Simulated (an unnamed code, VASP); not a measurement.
# SiH2C (H-SiC-H chair bilayer, AA): VASP beside the unnamed code, part 2 of 2

Aim: how closely do two programs agree when they are given the same cell, functional and k mesh? The structure shown is the end of the unnamed-code relaxation below.

VASP 6.6.1 and the unnamed code.

So far: Starting point; the unnamed code: relaxation, r2SCAN with D4.

## Step 3: VASP: single point, r2SCAN with D4

Level of this step: r2SCAN with D4; plane waves and PAW (H, C, Si) (VASP).

The same cell, functional, mesh and smearing now go to VASP, with its own data sets.

Lines of VASP's logs that name or quote its potential files are left out.

Input file INCAR:

```
SYSTEM = SiH2C
PREC = Accurate
ENCUT = 580
EDIFF = 1E-06
NELM = 300
ISMEAR = -1
SIGMA = 0.05
LREAL = .FALSE.
ALGO = Normal
METAGGA = R2SCAN
IVDW = 13
VDW_S6 = 1
VDW_S8 = 0.6018749
VDW_A1 = 0.51559235
VDW_A2 = 5.77342911
LASPH = .TRUE.
NBANDS = 18
LORBIT = 11
LWAVE = .FALSE.
LCHARG = .FALSE.
ISIF = 2
LDIPOL = .TRUE.
IDIPOL = 3
DIPOL = 0.5 0.5 0.498
LVHAR = .TRUE.
GGA_COMPAT = .FALSE.
EFERMI = MIDGAP
NELMDL = -8
LMIXTAU = .TRUE.
KPAR = 2
AMIX = 0.1
BMIX = 1E-04
```

Input file POSCAR:

```
SiH2C
1.0
    3.0987240888      0.0000000000      0.0000000000
   -1.5493620444      2.6835737802      0.0000000000
    0.0000000000      0.0000000000     48.0266666687
H C Si
4 2 2
Direct
    0.6666666667      0.3333333333      0.4159607208
    0.3333333334      0.6666666666      0.4817294681
    0.6666666667      0.3333333333      0.5186672833
    0.3333333334      0.6666666666      0.5843966285
    0.6666666667      0.3333333333      0.4388868939
    0.6666666667      0.3333333333      0.5415733152
    0.3333333334      0.6666666666      0.4507762646
    0.3333333334      0.6666666666      0.5534341897
```

Input file KPOINTS:

```
Automatic mesh
0
Gamma
12 12 1
0 0 0
```

Potentials, in the order of the species: H, C and Si (PBE family, release 64).

Started as:

```bash
mpirun -np 2 vasp_std
```

Numbers of over 12 decimals in the logs are rounded to 6 here.

Output:

```text
[banner, memory and clock lines left out]
running    2 mpi-ranks, on    1 nodes
 distrk:  each k-point on    1 cores,    2 groups
 distr:  one band on    1 cores,    1 groups

 POSCAR found type information on POSCAR H C Si
 POSCAR found :  3 types and       8 ions
|                                                                             |
|               ----> ADVICE to this user running VASP <----                  |
|                                                                             |
|     You enforced a specific xc type in the INCAR file but a different       |
|     [... a line on the potential file left out ...]
|     I HOPE YOU KNOW WHAT YOU ARE DOING!                                     |
|                                                                             |

 LDA part: xc-table for (None), standard interpolation
 POSCAR, INCAR and KPOINTS ok, starting setup
 FFT: planning ... GRIDC
 FFT: planning ... GRID_SOFT
 FFT: planning ... GRID
 WAVECAR not read
 entering main loop
       N       E                     dE             d eps       ncg     rms          rms(c)
DAV:   1     0.138861392617E+03    0.13886E+03   -0.68093E+03   700   0.829E+02
DAV:   2    -0.359549083791E+02   -0.17482E+03   -0.15414E+03  1018   0.162E+02
DAV:   3    -0.598873196236E+02   -0.23932E+02   -0.23756E+02   862   0.715E+01
DAV:   4    -0.608471938208E+02   -0.95987E+00   -0.95743E+00   930   0.179E+01
DAV:   5    -0.608778246542E+02   -0.30631E-01   -0.30607E-01   976   0.295E+00
DAV:   6    -0.608791018406E+02   -0.12772E-02   -0.12770E-02  1004   0.641E-01
DAV:   7    -0.608791652199E+02   -0.63379E-04   -0.63377E-04  1000   0.131E-01
DAV:   8    -0.608791679651E+02   -0.27452E-05   -0.27453E-05   990   0.254E-02    0.141E+01
DAV:   9    -0.559738027134E+02    0.49054E+01   -0.75542E-01   926   0.512E+00    0.121E+01
DAV:  10    -0.507706427866E+02    0.52032E+01   -0.14032E+01  1006   0.210E+01    0.672E+00
DAV:  11    -0.526756241244E+02   -0.19050E+01   -0.18031E+00  1032   0.691E+00    0.484E+00
DAV:  12    -0.550581386621E+02   -0.23825E+01   -0.17454E+00   964   0.833E+00    0.221E+00
DAV:  13    -0.533435786176E+02    0.17146E+01   -0.43373E-01   906   0.525E+00    0.142E+00
DAV:  14    -0.527918112651E+02    0.55177E+00   -0.74036E-02   900   0.236E+00    0.106E+00
[...]
DAV:  21    -0.525832731660E+02    0.26987E-04   -0.64687E-04   784   0.240E-01    0.432E-02
DAV:  22    -0.525834056446E+02   -0.13248E-03   -0.19633E-04   728   0.138E-01    0.472E-02
DAV:  23    -0.525832782828E+02    0.12736E-03   -0.17948E-04   704   0.118E-01    0.384E-02
DAV:  24    -0.525833862072E+02   -0.10792E-03   -0.60072E-05   720   0.765E-02    0.366E-02
DAV:  25    -0.525833882044E+02   -0.19972E-05   -0.22182E-05   704   0.390E-02    0.849E-03
DAV:  26    -0.525833932995E+02   -0.50951E-05   -0.65411E-06   698   0.215E-02    0.448E-03
DAV:  27    -0.525833943521E+02   -0.10525E-05   -0.55106E-06   692   0.258E-02    0.471E-03
DAV:  28    -0.525833950446E+02   -0.69251E-06   -0.12372E-06   580   0.133E-02
   1 F= -.52898426E+02 E0= -.52898426E+02  d E =-.278939E-12
```

OUTCAR, selected parts (step 3):

```text
ion  position               nearest neighbor table
   1  0.667  0.333  0.416-   5 1.10
   2  0.333  0.667  0.482-   7 1.49
   3  0.667  0.333  0.519-   6 1.10
   4  0.333  0.667  0.584-   8 1.49
   5  0.667  0.333  0.439-   1 1.10   7 1.88   7 1.88   7 1.88
   6  0.667  0.333  0.542-   3 1.10   8 1.88   8 1.88   8 1.88
   7  0.333  0.667  0.451-   2 1.49   5 1.88   5 1.88   5 1.88
   8  0.333  0.667  0.553-   4 1.49   6 1.88   6 1.88   6 1.88

  LATTYP: Found a hexagonal cell.
 ALAT       =     3.0987240888
 C/A-ratio  =    15.4988522025

 Subroutine GETGRP returns: Found  6 space group operations
 (whereof  6 operations were pure point group operations)

The static configuration has the point symmetry C_3v.

 Found     19 irreducible k-points:

   k-points           NKPTS =     19   k-points in BZ     NKDIM =     19   number of bands    NBANDS=     18

   dimension x,y,z NGX =    24 NGY =   24 NGZ =  378
   dimension x,y,z NGXF=    48 NGYF=   48 NGZF=  756

   ENCUT  =  580.0 eV  42.63 Ry    6.53 a.u.   6.08  6.08 94.31*2*pi/ulx,y,z

   NELECT =      20.0000    total number of electrons

 k-points in reciprocal lattice and weights: Automatic mesh
   0.00000000  0.00000000  0.00000000       0.007
   0.08333333  0.00000000  0.00000000       0.042
   0.16666667 -0.00000000  0.00000000       0.042
   0.25000000  0.00000000  0.00000000       0.042
   0.33333333  0.00000000  0.00000000       0.042
   0.41666667  0.00000000  0.00000000       0.042
   0.50000000  0.00000000  0.00000000       0.021
   0.08333333  0.08333333  0.00000000       0.042
   0.16666667  0.08333333  0.00000000       0.083
[...]
0.33333333  0.25000000  0.00000000       0.083
   0.33333333  0.33333333  0.00000000       0.014

 dipolmoment           0.000000      0.000000      0.167513 electrons x Angstroem

 average (electrostatic) potential at core
       1 -44.1036       2 -41.6303       3 -42.3261       4 -39.8057       5 -59.3736
       6 -57.5732       7 -95.4744       8 -93.6840

 E-fermi :  -1.8668

 k-point     1 :       0.0000    0.0000    0.0000
  band No.  band energies     occupation
    ...
      6      -5.5554      2.00000
      7      -4.9767      2.00000
      8      -4.9767      2.00000
      9      -3.1872      2.00000
     10      -3.1872      2.00000
     11      -0.5464      0.00000
     12      -0.1872      0.00000
     13       0.1570      0.00000
     14       0.6704      0.00000
     15       1.3285      0.00000
    ...

 k-point     2 :       0.0833    0.0000    0.0000
  band No.  band energies     occupation
    ...
      6      -5.5907      2.00000
      7      -5.4928      2.00000
      8      -5.1297      2.00000
      9      -3.7617      2.00000
     10      -3.3402      2.00000
     11      -0.4159      0.00000
     12      -0.0436      0.00000
     13       0.2992      0.00000
     14       0.8116      0.00000
     15       1.4684      0.00000
    ...

 k-point     3 :       0.1667   -0.0000    0.0000
  band No.  band energies     occupation
    ...
      6      -6.8056      2.00000
      7      -5.5255      2.00000
      8      -5.5064      2.00000
      9      -4.9986      2.00000
     10      -3.7171      2.00000
     11      -0.0426      0.00000
     12       0.3861      0.00000
     13       0.7221      0.00000
     14       1.2252      0.00000
     15       1.7330      0.00000
    ...

  DFT-D4 for vdW energy calculation

  Edisp (eV):   -0.31503

  Total      -0.14132    -0.14132    -0.01366     0.00000     0.00000     0.00000
  in kB      -0.56693    -0.56693    -0.05479     0.00000     0.00000     0.00000
  external pressure =       -0.40 kB  Pullay stress =        0.00 kB

  energy-cutoff  :      580.00
  volume of cell :      399.37
      direct lattice vectors                 reciprocal lattice vectors
     3.098724089  0.000000000  0.000000000     0.322713469  0.186318708  0.000000000
    -1.549362044  2.683573780  0.000000000     0.000000000  0.372637416  0.000000000
     0.000000000  0.000000000 48.026666669     0.000000000  0.000000000  0.020821766

 POSITION                                       TOTAL-FORCE (eV/Angst)
 -----------------------------------------------------------------------------------
      1.54936      0.89452     19.97721         0.000000     -0.000000     -0.064698
      0.00000      1.78905     23.13586         0.000000     -0.000000     -0.027849
      1.54936      0.89452     24.90986         0.000000      0.000000     -0.064935
      0.00000      1.78905     28.06662        -0.000000      0.000000     -0.028154
      1.54936      0.89452     21.07827        -0.000000      0.000000      0.073510
      1.54936      0.89452     26.00996         0.000000     -0.000000      0.074114
      0.00000      1.78905     21.64928        -0.000000      0.000000      0.018378
      0.00000      1.78905     26.57960        -0.000000      0.000000      0.019634
 -----------------------------------------------------------------------------------
    total drift:                               -0.000001      0.000000     -0.000042

  FREE ENERGIE OF THE ION-ELECTRON SYSTEM (eV)
  ---------------------------------------------------
  free  energy   TOTEN  =       -52.8984262672 eV

  energy  without entropy=      -52.8984262672  energy(sigma->0) =      -52.89842627

 vacuum level on the upper side and lower side of the slab         3.327        -0.318

 total charge
# of ion       s       p       d       tot
------------------------------------------
    1        0.622   0.048   0.000   0.670
    2        0.588   0.015   0.000   0.603
    3        0.622   0.049   0.000   0.671
    4        0.588   0.014   0.000   0.603
    5        0.850   1.739   0.000   2.589
    6        0.850   1.740   0.000   2.590
    7        0.712   1.012   0.000   1.724
    8        0.712   1.012   0.000   1.723
--------------------------------------------------
tot          5.545   5.628   0.000  11.173

[... 3 further parts left out ...]
```

## Step 4: Differences

Known differences besides the potentials themselves: VASP keeps PBE cores, the unnamed code makes them for the functional; the unnamed code cuts the interaction across the vacuum, VASP repeats the sheet with a dipole correction (LDIPOL); the cutoff is 500 eV in the unnamed code and 580 eV in VASP. Total energies have different zeros and are not compared.

Both answers:

```csv
quantity,unnamed code,VASP,difference
gap on the k mesh (eV),2.611,2.641,-0.030
```

Forces (eV/Å; atoms numbered as in POSCAR):

```csv
atom,"unnamed code x, y, z","VASP x, y, z"
H1,"0.000, 0.000, 0.000","0.000, 0.000, -0.065"
H2,"0.000, 0.000, 0.000","0.000, 0.000, -0.028"
H3,"0.000, 0.000, 0.000","0.000, 0.000, -0.065"
H4,"0.000, 0.000, 0.000","0.000, 0.000, -0.028"
C5,"0.000, 0.000, 0.000","0.000, 0.000, 0.074"
C6,"0.000, 0.000, 0.000","0.000, 0.000, 0.074"
Si7,"0.000, 0.000, 0.000","0.000, 0.000, 0.018"
Si8,"0.000, 0.000, 0.000","0.000, 0.000, 0.020"
```

The forces differ by 30 meV/Å r.m.s., where the r.m.s. force is 0.000 eV/Å in the unnamed code and 0.030 eV/Å in VASP: the atoms lie near their places of rest in the unnamed code, so a percentage would say little (all taken over all components). A gap on the mesh is an upper bound, since the band edges may lie between its points. Where the cell holds vacuum, a pressure given here is an average over it and none of the material.

## Step 5: Outcome

| Item | Value |
| --- | --- |
| r.m.s. force difference (single point, r2SCAN with D4) | 30 meV/Å |

The r.m.s. force difference is 30 meV/Å (single point, r2SCAN with D4), beyond the 12 meV/Å picked in this series as the mark of a large difference. What causes the difference of the single point, r2SCAN with D4 pair stays open here. VASP runs on this material, other cells and data sets included, that failed, at least at their first try: single point, r2SCAN (not converged). Such differences can come from data sets, numerical settings and the points named under the comparisons, not from the functional's error against experiment.

[Lines on the potential files, build, host, timing and source positions are cut from VASP's logs without a mark.]

[Logs are printed without paths, hosts, clocks, repeated set-up lines and the standing remarks that a program may print on its own settings, such as how far it seeks lower states.]

[Hosts, paths, dates, database ids (printed as entryN), source tags and the programs' standing remarks are cut or masked in the printed files.]

[VASP runs that did not converge can be left out without a line of their own.]
